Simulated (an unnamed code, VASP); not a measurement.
# SnO2: VASP beside the unnamed code, part 2 of 2

Aim: how closely do two programs agree when they are given the same cell, functional and k mesh? The cell is taken from a series of runs on this material, whose earlier steps may have relaxed, scaled, displaced or heated it; both programs get it as it stands.

VASP 6.6.1 and the unnamed code.

So far: The structure; VASP: zone-centre phonons, PBE.

### Step 3. The unnamed code: zone-centre phonons, PBE

Level of this step: the unnamed code beside VASP: Kohn-Sham DFT, plane waves, PBE (unnamed code).

The unnamed code runs on its PAW soft_1 files.

The same cell, functional and mesh now go to the unnamed code, which takes its cutoff from its data sets.

input.yaml

```yaml
crystal:
  lattice:
    - [3.3886408618, 0.0, 0.0]
    - [-1.6943204309, 2.9346490706, 0.0]
    - [0.0, 0.0, 28.308]
  atoms:
    - { symbol: Sn, position: [0.0, 0.0, 0.3532570298] }
    - { symbol: O, position: [0.3333333333, 0.6666666667, 0.3864980569] }
    - { symbol: O, position: [0.6666666667, 0.3333333333, 0.3200160027] }
  periodic: [true, true, false]
kpoints:
  mp_grid: { grid: [9, 9, 1] }
hamiltonian:
  xc: pbe
  pseudopotentials: { kind: paw, paw: { folder: soft_1 } }
scf:
  occupations: { method: fixed }
output:
  eigenvalues: true
phonons:
  method: dfpt
```

On the command line:

```sh
> dft run input.yaml --threads 4 --pin off --max-ram 16384MiB --backend cpu --events-out ev --progress --plain --runs-dir out
```

Numbers of over 12 decimals in the logs are rounded to 6 here.

Output:

```text
Warning: crystal.symmetry: narrowed to the stabiliser of the run's FFT grids — unitary ops 12 → 6. A phonons.method: dfpt run fills in the rows of the dynamical matrix that it does not solve by its symmetry operations, which is exact only for operations that map its FFT grids onto themselves: filled in by any other, the frequencies could depend on the order in which like atoms are typed, or, by more than the grids' own error, on where the crystal sits among the grids' points. Excluded: 6 operations. The run can therefore solve more perturbations, solve them on more k-points, or both, and cost more. [rest of the remark cut]
Engine: dft, aarch64-unknown-linux-gnu
Pseudopotentials: kind: paw
Pseudopotential: Sn, paw, valence charge 14, recommended cutoff 420 eV (normal), soft_1/Sn.paw
Pseudopotential: O, paw, valence charge 6, recommended cutoff 420 eV (normal), soft_1/O.paw
Functional definition: PBE
  parameter kappa = 0.804
  parameter beta = 0.066725
  exchange = pbe_x(kappa = kappa, mu = beta*pi^2/3)
  correlation = pbe_c(beta = beta)
Crystal: 3 atoms, lattice volume = 281.508 Å³
Basis set: ecut = 420 eV, 5531 PW (Γ), exchange–correlation on 48×48×384 points (8 copies of the dense FFT grid, shifted against one another)
Bands: 17, of which v1, the nominal top of the filled ones, is band 13 counted from 1 (12 counted from 0)
Symmetry: 12 space group operations
k-points: 25 of 81 (irreducible under 2 space group operations, time reversal used)
Non-local potential: Sn, projectors of the file, l = 0: 2, l = 1: 2, l = 2: 2, l = 3: 1
Non-local potential: O, projectors of the file, l = 0: 2, l = 1: 2, l = 2: 1
PAW form: soft (Blöchl's): semilocal exchange-correlation on the pseudo side does not see the compensation charge
PAW one-centre angular grid: Sn, 590 points (default); XC on 64 Gauss nodes
PAW one-centre angular grid: O, 110 points (default); XC on 64 Gauss nodes
Initial density: superposition of atomic densities (neutral atoms: chi_scale 0, normalization atom)
Initial wavefunctions: pseudopotential atomic-orbital guess
Functional: x = pbe(κ = 0.804, μ = 0.219515), c = pbe(β = 0.066725)
SCF iter   1: F=—  HF=-7161.501967 eV  |F-HF|=—  |Δ(HF+E_count)|=         —  Δρ=6.01e-2  dr2=1.13e1  ethr=3.10e-3  ⟨swp⟩=7.3  Hψ=2486  notcnv=0  defer=48
preconditioner: auto → none  [insulator: Δε(μ)=3.656 eV  Ē_g=18.630 eV  n_scr=16 (ndim 8)  ℏωp=11.3 eV  f_vac=0.808  ε∞_Penn≈1.4]
SCF iter   2: F=—  HF=-7159.540566 eV  |F-HF|=—  |Δ(HF+E_count)|=    1.96e0  Δρ=4.79e-2  dr2=4.20e0  ethr=3.10e-3  ⟨swp⟩=5.1  Hψ=1522  notcnv=0  defer=50
SCF iter   3: F=—  HF=-7158.423496 eV  |F-HF|=—  |Δ(HF+E_count)|=    1.12e0  Δρ=9.63e-3  dr2=1.34e-1  ethr=3.10e-3  ⟨swp⟩=4.7  Hψ=1348  notcnv=0  defer=44
SCF iter   4: F=—  HF=-7158.409167 eV  |F-HF|=—  |Δ(HF+E_count)|=   1.43e-2  Δρ=1.38e-3  dr2=3.09e-3  ethr=5.16e-4  ⟨swp⟩=3.5  Hψ=963  notcnv=0  defer=50
SCF iter   5: F=—  HF=-7158.407748 eV  |F-HF|=—  |Δ(HF+E_count)|=   1.42e-3  Δρ=3.13e-4  dr2=1.67e-4  ethr=1.19e-5  ⟨swp⟩=3.8  Hψ=975  notcnv=0  defer=50
SCF iter   6: F=—  HF=-7158.407693 eV  |F-HF|=—  |Δ(HF+E_count)|=   5.52e-5  Δρ=8.45e-5  dr2=1.35e-5  ethr=6.44e-7  ⟨swp⟩=2.8  Hψ=965  notcnv=0  defer=50
SCF iter   7: F=—  HF=-7158.407690 eV  |F-HF|=—  |Δ(HF+E_count)|=   3.34e-6  Δρ=1.54e-5  dr2=5.70e-7  ethr=5.18e-8  ⟨swp⟩=2.8  Hψ=894  notcnv=0  defer=50
SCF iter   8: F=—  HF=-7158.407690 eV  |F-HF|=—  |Δ(HF+E_count)|=   2.49e-8  Δρ=5.28e-6  dr2=6.33e-8  ethr=2.19e-9  ⟨swp⟩=3.3  Hψ=887  notcnv=0  defer=50
SCF iter   9: F=—  HF=-7158.407690 eV  |F-HF|=—  |Δ(HF+E_count)|=   8.19e-9  Δρ=1.34e-6  dr2=2.55e-9  ethr=2.44e-10  ⟨swp⟩=3.4  Hψ=861  notcnv=0  defer=50
SCF iter  10: F=—  HF=-7158.407690 eV  |F-HF|=—  |Δ(HF+E_count)|=   3.33e-9  Δρ=3.10e-7  dr2=1.29e-10  ethr=9.80e-12  ⟨swp⟩=3.1  Hψ=977  notcnv=0  defer=50
SCF iter  11: F=-7158.407690 eV  HF=-7158.407690 eV  |F-HF|=6.37e-12  |Δ(HF+E_count)|=  4.00e-11  Δρ=3.07e-8  dr2=1.50e-12  ethr=1.00e-12  ⟨swp⟩=21.9  Hψ=4583  notcnv=0
SCF 1 converged in 11 iterations: F = -7158.407690 eV  dr2 = 1.50e-12
  greatest PAW one-centre occupation: 0.995 electrons in one spin orbital (limit 2), on the Sn atom at site 0 (counted from 0), in its partial waves of l = 2
DFPT response loops at Γ: preconditioner auto → none (the input reference at scf.mixing.eps_inf says where Resta's filter doesn't serve); β = 0.50; Broyden in place of MSR1
SCF converged after 11 iterations
Free energy (F): -7158.407690 eV
Harris-Foulkes:  -7158.407690 eV  (|F-HF|=6.37e-12)
Internal energy: -7158.407690 eV  (E = F + TS)
E sigma→0 (E₀):  -7158.407690 eV
Fermi energy:    -7.861167 eV
--- Per-component energies (eV) ---
  E_band       = -493.858407
  E_kinetic    = 501.403657
  E_local      = -39454.678429  (includes V_loc(G=0)·N_el)
  E_nonlocal   = 249.001052
  E_hartree    = 19441.992933
  E_xc         = -266.389247
  E_vxc        = -259.721958  (∫ρ·V_xc dr)
  E_paw        = -4697.471192  (= ΣΔE_a)
  E_vpaw       = -413.850337  (= ΣTr[D̂ρ^β])
  E_aug_tail   = 0.001713  (compensation charges beyond the density's cutoff)
  E_ewald      = 17067.731823
  E_smearing   = -0.000000  (= −TS)
  E_closure    = -0.000000  (closes the sum)
  Σ components = -7158.407690   (vs F -7158.407690, Δ=0.00e0)
--- Band table (eV; the first three rows and the last of 25) ---
  k-point 0: bands = [... 9 lower, -9.1722, -8.9080, -8.9080, -8.4542, -6.1139, -2.6435, -0.2606, -0.1795]
  k-point 1: bands = [... 9 lower, -9.5610, -8.9841, -8.6643, -8.1744, -5.5554, -2.3622, -0.1224, 0.0444]
  k-point 2: bands = [... 9 lower, -10.1117, -8.9928, -8.4644, -7.9924, -4.4850, -1.7847, 0.1538, 0.7033]
  k-point 24: bands = [... 9 lower, -10.6180, -9.3948, -8.2916, -7.8612, -3.1779, -0.4619, 0.6725, 2.3435]
--- Phonons (Γ-DFPT): 6 representative perturbations + reference, on 25 of 81 k-points (Σ response iterations 27) ---
  ASR residual: 9.002e-5 → 0.000e0 eV/Å²; symmetrization residual: 1.299e-5 eV/Å²
  The last average, over the group as it would stand without the narrowing to the FFT grids, took up to 5.358e-6 eV/Å² of the zone centre's force constants
  ASR residual per site (eV/Å²): 9.00e-5 1.77e-5 2.85e-5
  Γ frequencies (cm⁻¹): 0.00 0.00 0.00 319.98 319.98 416.61 416.61 428.74 458.01
  non-analytic LO–TO correction: not included (Born effective charges unavailable; polar crystals: no LO–TO splitting at Γ)
```

Elapsed: 20 s, on 4 threads of Arm Neoverse V2, shared host; peak memory 0.84 GiB.

### Step 4. Differences

Known differences besides the potentials themselves: fixed occupations in the unnamed code, narrow Gaussian smearing in VASP; the unnamed code cuts the interaction across the vacuum, VASP repeats the sheet with a dipole correction (LDIPOL); the cutoff is 420 eV in the unnamed code and 600 eV in VASP. Total energies have different zeros and are not compared.

Both answers:

```tsv
quantity	unnamed code	VASP	difference
frequency 1 of the sorted lists (cm⁻¹)	0.0	-37.3	+37.3
```

That frequency is where the two lists differ most. Here are all the zone-centre modes by rising frequency (cm⁻¹; imaginary ones negative). Three are rigid translations and should lie at zero:

```tsv
program	modes
unnamed code	0.0, 0.0, 0.0, 320.0, 320.0, 416.6, 416.6, 428.7, 458.0
VASP	-37.3, -0.5, -0.5, 326.5, 326.5, 420.8, 420.8, 429.9, 484.4
```

Not compared: the zone-centre modes one by one (VASP has an acoustic mode far from zero). Where the cell holds vacuum, a pressure given here is an average over it and none of the material.

### Step 5. What came out

* difference in frequency 1 of the sorted lists (zone-centre phonons, PBE): 37 cm⁻¹

The difference in frequency 1 of the sorted lists is 37 cm⁻¹ (zone-centre phonons, PBE). What causes the difference of the zone-centre phonons, PBE pair stays open here. Such differences can come from data sets, numerical settings and the points named under the comparisons, not from the functional's error against experiment.

### Correction: the dipole correction in a response run

The run discussed here is from an earlier part, so its input isn't shown above.

The input of VASP's phonon run of SnO2 at PBE combines linear response (IBRION = 8) with the dipole correction (LDIPOL). VASP doesn't warn of that, but in this version the combination can spoil the modes that move atoms along the normal. The modes show it: a free slab can be moved in any direction at no cost, so three of them must be zero, yet only two lie within 10 cm⁻¹ of zero.

The rerun leaves the dipole correction out. Changes to INCAR:

```diff
-LDIPOL = .TRUE.
-IDIPOL = 3
-DIPOL = 0.5 0.5 0.353
-LVHAR = .TRUE.
-KPAR = 2
+KPAR = 4
```

KPAR shares the k points among the ranks. The runs side by side:

| run | LDIPOL |
| --- | --- |
| first run | on |
| rerun | off |
| finite displacements | on |

The modes in cm⁻¹, with imaginary ones negative and each column sorted, so that a row need not be the same vibration throughout:

| no. | first run | rerun | finite displacements | unnamed code, unchanged |
| --- | --- | --- | --- | --- |
| 1 | -37.3 | -0.6 | -0.2 | 0.0 |
| 2 | -0.5 | -0.6 | -0.2 | 0.0 |
| 3 | -0.5 | -0.1 | -0.1 | 0.0 |
| 4 | 326.5 | 326.4 | 326.5 | 320.0 |
| 5 | 326.5 | 326.4 | 326.5 | 320.0 |
| 6 | 420.8 | 420.8 | 420.3 | 416.6 |
| 7 | 420.8 | 420.8 | 420.3 | 416.6 |
| 8 | 429.9 | 428.5 | 428.5 | 428.7 |
| 9 | 484.4 | 455.4 | 459.4 | 458.0 |

Finite displacements (IBRION = 6) are an independent check, and do work with the dipole correction. Row by row, the rerun and that check differ by at most 4.0 cm⁻¹. The first run was on 2 MPI ranks of Intel Xeon Platinum 8488C (Sapphire Rapids), shared host. The new runs used another build of VASP 6.6.1, on 4 MPI ranks of AMD EPYC (Zen 4) in a virtual machine, shared host.

Row by row, the first run and the rerun differ most at no. 1 (-37.3 against -0.6 cm⁻¹) and no. 9 (484.4 against 455.4 cm⁻¹). Row by row, the rerun and the unnamed code differ by at most 6.5 cm⁻¹. The new values replace the first ones. The other numbers above are still those of the first settings.

[Lines on the potential files, build, host, timing and source positions are cut from VASP's logs without a mark.]

[Logs are printed without paths, hosts, clocks, repeated set-up lines and the standing remarks that a program may print on its own settings, such as how far it seeks lower states.]

[Hosts, paths, dates, database ids (printed as entryN), source tags and the programs' standing remarks are cut or masked in the printed files.]

[VASP runs that did not converge can be left out without a line of their own.]
